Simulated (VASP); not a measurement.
MgO: single point with LDA

MgO:

```
Mg O
1.0
     3.28559    0.00000    0.00000
    -1.64279    2.84540    0.00000
     0.00000    0.00000    4.94944
Mg O
2 2
Direct
  0.66667 0.33333 0.50216
  0.33333 0.66667 0.00216
  0.66667 0.33333 0.90244
  0.33333 0.66667 0.40244
```

```yaml
Program: VASP 6.6.1
Task: single point
Functional: LDA
Potentials_or_basis: VASP PAW LDA potentials, release 64 (Mg_sv, O)
Cutoff: 600 eV
k_mesh: 9 × 9 × 6
Occupations: fermi-dirac, width 0.05 eV
Spin: no spin polarisation
Dipole_correction: no
Further_INCAR_settings: ALGO = Normal; EDIFF = 1e-06; NBANDS = 24
```

* Pressure: -1.6 GPa
* Largest force: 0.013 eV/Å
* Band gap on the k mesh: 3.48 eV, direct

Forces on the atoms (eV/Å):
```
Mg   0.000  0.000  0.013
Mg   0.000  0.000  0.013
O    0.000  0.000 -0.013
O    0.000  0.000 -0.013
```

Levels at points of the mesh, in eV from the valence-band top:
| k point | band 12 | band 13 | band 14 | band 15 | band 16 | band 17 | band 18 | band 19 | band 20 | band 21 |
| --- | --- | --- | --- | --- | --- | --- | --- | --- | --- | --- |
| (0.00, 0.00, 0.00) | -0.81 | -0.81 | -0.46 | -0.46 | 0.00 | 3.48 | 8.49 | 10.33 | 13.96 | 13.96 |
| (0.00, 0.00, 0.50) | -2.09 | -0.64 | -0.64 | -0.64 | -0.64 | 6.00 | 6.00 | 13.15 | 13.15 | 14.45 |

Wall time 51 s on 1 thread of Intel(R) Xeon(R) Platinum 8375C CPU @ 2.90GHz (Ice Lake) (shared host), peak memory 0.18 GiB.

Caveat: the cutoff is under 1.25 times the usual one of these potentials, so pressure, stress and relaxed cells hold a basis-set (Pulay) error. A k mesh can miss the band edges.

Follow-up:

There is a fault in the input of the VASP run above. ENCUT = 600 eV leaves little margin over the default cutoff (ENMAX) of the Mg_sv potential. An incomplete basis shows most in the stress, where it acts as a false pressure (Pulay stress), and so also in a relaxed cell. The usual choice for stresses is about 1.3 times the largest ENMAX.

The run was repeated with this line in the INCAR, all else as before:

```
ENCUT = 650
```

|  | first run | second run |
| --- | --- | --- |
| pressure (GPa) | -1.59 | -1.91 |
| gap on the k mesh (eV) | 3.48 | 3.48 |
| largest force on an atom (eV/Å) | 0.013 | 0.011 |

With the change the pressure falls by 0.32 GPa. As far as this setting goes, the second run's values are the better ones. The other settings and the input cell are as before, and weren't tested.

Both runs used VASP 6.6.1, the later one in a build with local bug fixes that don't change this comparison. The second took 25 s on one core of an Intel Xeon 6975P-C, on a shared host.

The run was launched with:

```sh
cat potpaw_LDA.64/Mg_sv/POTCAR potpaw_LDA.64/O/POTCAR > POTCAR
mpirun -np 1 vasp_std > vasp.out
```
